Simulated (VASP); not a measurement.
# Gd3InN (Pm-3m) in VASP: single point with r2SCAN+U

Aim: the single point of Gd3InN with r2SCAN+U.

All numbers are computed with VASP 6.6.1; they aren't measurements. Logs are shortened: lines on timing, memory, paths and dates and some standing lists are left out, and cuts for length are marked.

### Step 1. The cell of the first run

Symmetry: Pm-3m, No. 221, cubic system. The conventional cell has a = 4.863 Å, b = 4.863 Å, c = 4.863 Å, α = 90.00°, β = 90.00°, γ = 90.00°. Within 3.2 Å of Gd (site symmetry 4/mmm) lie 2 N at 2.43 Å. In (site symmetry m-3m) has 12 Gd at 3.44 Å and 8 N at 4.21 Å within 4.5 Å. N (site symmetry m-3m) has 6 Gd at 2.43 Å within 3.2 Å.

### Step 2. Single point, r2SCAN+U, collinear spin, ferromagnetic start

Input file POSCAR:

```
Gd3InN
1.0
    4.8627000000      0.0000000000      0.0000000000
    0.0000000000      4.8627000000      0.0000000000
    0.0000000000      0.0000000000      4.8627000000
Gd In N
3 1 1
Direct
    0.5000000000      0.5000000000      0.0000000000
    0.0000000000      0.5000000000      0.5000000000
    0.5000000000      0.0000000000      0.5000000000
    0.0000000000      0.0000000000      0.0000000000
    0.5000000000      0.5000000000      0.5000000000
```

Input file INCAR.step1:

```
SYSTEM = Gd3InN
  PREC = Accurate
  ENCUT = 520
  ISMEAR = -1
  SIGMA = 0.1
  LREAL = .False.
  LASPH = .True.
  NELM = 150
  ISPIN = 2
  MAGMOM = 9.1 9.1 9.1 0 0
  LMAXMIX = 6
  LDAU = .True.
  LDAUTYPE = 2
  LDAUL = 3 -1 -1
  LDAUU = 6 0 0
  LDAUJ = 0 0 0
  NBANDS = 48
  GGA = PE
  ALGO = Normal
  EDIFF = 1E-4
  LWAVE = .True.
  LCHARG = .False.
```

Input file INCAR.step2:

```
SYSTEM = Gd3InN
  PREC = Accurate
  ENCUT = 520
  EDIFF = 1E-7
  ISMEAR = -1
  SIGMA = 0.1
  LREAL = .False.
  LASPH = .True.
  NELM = 150
  ALGO = Normal
  ISIF = 2
  LWAVE = .False.
  LCHARG = .False.
  ISPIN = 2
  MAGMOM = 9.1 9.1 9.1 0 0
  LORBIT = 11
  LMAXMIX = 6
  LDAU = .True.
  LDAUTYPE = 2
  LDAUL = 3 -1 -1
  LDAUU = 6 0 0
  LDAUJ = 0 0 0
  LDAUPRINT = 1
  METAGGA = R2SCAN
  LMIXTAU = .True.
  NBANDS = 48
  ISTART = 1
```

Input file KPOINTS:

```
regular mesh
0
Gamma
  5 5 5
  0 0 0
```

Potentials or basis: VASP PAW PBE potentials, release 64 (Gd, In_d, N).

On the command line:

```bash
> cat potpaw_PBE.64/Gd/POTCAR potpaw_PBE.64/In_d/POTCAR potpaw_PBE.64/N/POTCAR > POTCAR
> cp INCAR.step1 INCAR
> mpirun -np 1 vasp_std > vasp.out
> cp INCAR.step2 INCAR
> mpirun -np 1 vasp_std > vasp.out
```

OUTCAR:

```text
SYSTEM = Gd3InN
   PREC = Accurate
   ENCUT = 520
   EDIFF = 1E-7
   ISMEAR = -1
   LREAL = .False.
   LASPH = .True.
   NELM = 150
   ISIF = 2
   ISPIN = 2
   LORBIT = 11
   METAGGA = R2SCAN
   ISTART = 1

 ion  position               nearest neighbor table
   1  0.500  0.500  0.000-   5 2.43   5 2.43   4 3.44   2 3.44   2 3.44   3 3.44   3 3.44   3 3.44
                             4 3.44   3 3.44   2 3.44   4 3.44   2 3.44   4 3.44
   2  0.000  0.500  0.500-   5 2.43   5 2.43   4 3.44   1 3.44   1 3.44   4 3.44   3 3.44   4 3.44
                             4 3.44   1 3.44   3 3.44   3 3.44   1 3.44   3 3.44
   3  0.500  0.000  0.500-   5 2.43   5 2.43   4 3.44   1 3.44   1 3.44   4 3.44   1 3.44   2 3.44
                             2 3.44   1 3.44   2 3.44   4 3.44   4 3.44   2 3.44
   4  0.000  0.000  0.000-   1 3.44   2 3.44   3 3.44   2 3.44   3 3.44   1 3.44   2 3.44   2 3.44
                             1 3.44   3 3.44   3 3.44   1 3.44
   5  0.500  0.500  0.500-   1 2.43   2 2.43   3 2.43   1 2.43   3 2.43   2 2.43

  LATTYP: Found a simple cubic cell.
 ALAT       =     4.8627000000

  Lattice vectors:

 A1 = (   4.8627000000,   0.0000000000,   0.0000000000)
 A2 = (   0.0000000000,   4.8627000000,   0.0000000000)
 A3 = (   0.0000000000,   0.0000000000,   4.8627000000)

Analysis of symmetry for initial positions (statically):
=====================================================================
 Subroutine PRICEL returns:
 Original cell was already a primitive cell.

 Routine SETGRP: Setting up the symmetry group for a
 simple cubic supercell.

 Subroutine GETGRP returns: Found 48 space group operations
 (whereof 48 operations were pure point group operations)
 out of a pool of 48 trial point group operations.

The static configuration has the point symmetry O_h .

Analysis of symmetry for dynamics (positions and initial velocities):
=====================================================================
 Subroutine PRICEL returns:
 Original cell was already a primitive cell.

 Routine SETGRP: Setting up the symmetry group for a
 simple cubic supercell.

 Subroutine GETGRP returns: Found 48 space group operations
 (whereof 48 operations were pure point group operations)
 out of a pool of 48 trial point group operations.

The dynamic configuration has the point symmetry O_h .

Analysis of structural, dynamic, and magnetic symmetry:
=====================================================================
 Subroutine PRICEL returns:
 Original cell was already a primitive cell.

 Routine SETGRP: Setting up the symmetry group for a
 simple cubic supercell.

 Subroutine GETGRP returns: Found 48 space group operations
 (whereof 48 operations were pure point group operations)
[... 258 lines left out ...]

 Free energy of the ion-electron system (eV)
  ---------------------------------------------------
  ext. energy  EPLUGINS =         0.00000000
  ---------------------------------------------------
  free energy    TOTEN  =      -159.54260359 eV

  energy without entropy =     -159.48588537  energy(sigma->0) =     -159.51424448

 E-fermi :   5.0037     XC(G=0): -11.4961

 val. band max:        4.9584393670   @ k =   0.4000   0.2000   0.0000
 cond. band min:       5.0574661824   @ k =   0.4000   0.2000   0.2000
 fundamental gap:      0.0990268154
 Fermi energy:         5.0037394835

 spin component 1

 k-point     1 :       0.0000    0.0000    0.0000
  band No.  band energies     occupation
      1     -42.2017      1.00000
      2     -42.0827      1.00000
      3     -42.0827      1.00000
      4     -19.2715      1.00000
      5     -19.2715      1.00000
      6     -19.2715      1.00000
[... 499 lines left out ...]
     47       5.6331      0.00184
     48       5.6334      0.00184
 Fermi energy:         5.0037394835

 spin component 2

 k-point     1 :       0.0000    0.0000    0.0000
  band No.  band energies     occupation
      1     -38.3778      1.00000
      2     -38.2208      1.00000
      3     -38.2208      1.00000
      4     -16.7017      1.00000
      5     -16.7017      1.00000
      6     -16.7017      1.00000
[... 499 lines left out ...]
     47       9.7374      0.00000
     48       9.7807      0.00000

------------------------ aborting loop because EDIFF is reached ----------------------------------------

  FORCE on cell =-STRESS in cart. coord.  units (eV):
  Direction    XX          YY          ZZ          XY          YZ          ZX
  --------------------------------------------------------------------------------------
  -------------------------------------------------------------------------------------
  Total        1.2033338      1.2033338      1.2033338      0.0000000     -0.0000000     -0.0000000
  in kB       16.7673443     16.7673443     16.7673443      0.0000000     -0.0000000     -0.0000000
  external PRESSURE =      16.7673443 kB  Pullay stress =       0.0000000 kB

 VOLUME and BASIS-vectors are now :
 -----------------------------------------------------------------------------
  energy-cutoff  :      520.00
  volume of cell :      114.98
      direct lattice vectors                 reciprocal lattice vectors
     4.862700000  0.000000000  0.000000000     0.205647069  0.000000000  0.000000000
     0.000000000  4.862700000  0.000000000     0.000000000  0.205647069  0.000000000
     0.000000000  0.000000000  4.862700000     0.000000000  0.000000000  0.205647069

 POSITION                                       TOTAL-FORCE (eV/Angst)
 -----------------------------------------------------------------------------------
      2.43135      2.43135      0.00000         0.000000      0.000000      0.000000
      0.00000      2.43135      2.43135         0.000000      0.000000      0.000000
      2.43135      0.00000      2.43135         0.000000      0.000000      0.000000
      0.00000      0.00000      0.00000         0.000000      0.000000      0.000000
      2.43135      2.43135      2.43135         0.000000      0.000000      0.000000
 -----------------------------------------------------------------------------------
    total drift:                                0.000000      0.000000      0.000000

  FREE ENERGIE OF THE ION-ELECTRON SYSTEM (eV)
  ---------------------------------------------------
  free  energy   TOTEN  =      -159.5426035908 eV

  energy  without entropy=     -159.4858853733  energy(sigma->0) =     -159.51424448

 total charge

# of ion       s       p       d       f       tot
--------------------------------------------------
    1        2.045   5.650   0.591   6.953  15.238
    2        2.045   5.650   0.591   6.953  15.238
    3        2.045   5.650   0.591   6.953  15.238
    4        0.853   0.909   9.797   0.000  11.559
    5        1.260   2.443   0.000   0.000   3.703
--------------------------------------------------
tot          8.249  20.301  11.569  20.858  60.977

 magnetization (x)

# of ion       s       p       d       f       tot
--------------------------------------------------
    1       -0.005  -0.130   0.180   6.913   6.957
    2       -0.005  -0.130   0.180   6.913   6.957
    3       -0.005  -0.130   0.180   6.913   6.957
    4       -0.036  -0.133   0.016   0.000  -0.152
    5       -0.016  -0.163   0.000   0.000  -0.179
--------------------------------------------------
tot         -0.068  -0.687   0.556  20.738  20.538
```

OSZICAR.step1:

```text
N       E                     dE             d eps       ncg     rms          rms(c)
DAV:   1     0.772013423409E+03    0.77201E+03   -0.23083E+04  2856   0.739E+03
DAV:   2     0.212809739954E+03   -0.55920E+03   -0.46969E+03  2984   0.817E+02
[... 13 lines left out ...]
DAV:  16    -0.497285272756E+02    0.11019E-01   -0.15496E-01  3672   0.184E+00    0.125E+01
DAV:  17    -0.497323625296E+02   -0.38353E-02   -0.58212E-02  3464   0.125E+00    0.839E+00
DAV:  18    -0.497332561171E+02   -0.89359E-03   -0.49427E-03  3120   0.704E-01    0.497E+00
DAV:  19    -0.497334108521E+02   -0.15473E-03   -0.26496E-03  2480   0.372E-01    0.345E+00
DAV:  20    -0.497335303356E+02   -0.11948E-03   -0.11406E-03  2368   0.266E-01    0.236E-01
DAV:  21    -0.497335569232E+02   -0.26588E-04   -0.25902E-04  2160   0.150E-01
   1 F= -.49733557E+02 E0= -.49702908E+02  d E =-.612987E-01  mag=    21.6267
```

It took 18 min on 1 thread of Intel Xeon 8259CL, shared host; peak memory 0.34 GiB.

What came out:

| Item | Value |
| --- | --- |
| Free energy | -159.5426 eV |
| Pressure | 1.7 GPa |
| Net moment | 21.87 μB per cell |
| Site moments | Gd +6.96; In -0.15; N -0.18 μB |
| Valence electrons inside the program's atomic spheres | Gd 15.24; In 11.56; N 3.70 |

Levels at points of the mesh, in eV from the Fermi level:
Spin up:
| k point | band 44 | band 45 | band 46 | band 47 | band 48 |
| --- | --- | --- | --- | --- | --- |
| (0.00, 0.00, 0.00) | -1.55 | -1.55 | -1.22 | -1.22 | -1.22 |
Spin down:
```csv
k point,band 21,band 22,band 23,band 24,band 25,band 26,band 27,band 28,band 29,band 30
"(0.00, 0.00, 0.00)",-2.29,-2.29,-0.49,-0.49,-0.05,-0.05,-0.05,0.95,0.95,0.95
```

Eigenvalues of the final occupation matrices:
| site | spin | trace | eigenvalues |
| --- | --- | --- | --- |
| site 1 f | 1 | 6.94 | 0.99 0.99 0.99 0.99 0.99 0.99 0.99 |
| site 1 f | 2 | 0.02 | 0.00 0.00 0.00 0.00 0.00 0.00 0.01 |
| site 2 f | 1 | 6.94 | 0.99 0.99 0.99 0.99 0.99 0.99 0.99 |
| site 2 f | 2 | 0.02 | 0.00 0.00 0.00 0.00 0.00 0.00 0.01 |
| site 3 f | 1 | 6.94 | 0.99 0.99 0.99 0.99 0.99 0.99 0.99 |
| site 3 f | 2 | 0.02 | 0.00 0.00 0.00 0.00 0.00 0.00 0.01 |

Caveat: the highest band isn't always empty, so the run may have too few bands; the PAW data sets were made with another functional, which shifts forces and pressure a little; spin-orbit coupling is left out, which moves the levels of the heavy elements.

Follow-up:

The output of the VASP run above holds a warning:

```
Your highest band is occupied at some k-points! Unless you are
performing a calculation for an insulator or semiconductor, without
unoccupied bands, you have included TOO FEW BANDS!! Please increase
the parameter NBANDS in file INCAR to ensure that the highest band
is unoccupied at all k-points. It is always recommended to include
a few unoccupied bands to accelerate the convergence of
molecular-dynamics runs (even for insulators or semiconductors),
since the presence of unoccupied bands improves wavefunction
prediction and helps to suppress 'band-crossings'.
```

With 48 bands the highest one wasn't always empty. A run without an empty band can't tell whether further states should be occupied, and if they should, its results are off.

So the calculation was run again with this line in the INCAR, and nothing else changed:

```
NBANDS = 68
```

The warning no longer appears.

|  | first run | second run |
| --- | --- | --- |
| energy per atom, σ → 0 (eV) | -31.9028 | -31.9028 |
| pressure (GPa) | 1.68 | 1.67 |
| size of the cell's net moment (μB) | 21.87 | 21.87 |

Here the values hardly move, which could only be known by checking.

Both runs used VASP 6.6.1, the later one in a build with local bug fixes. The second took 7.9 min on one core of an Intel Xeon Platinum 8259CL, on a shared host.
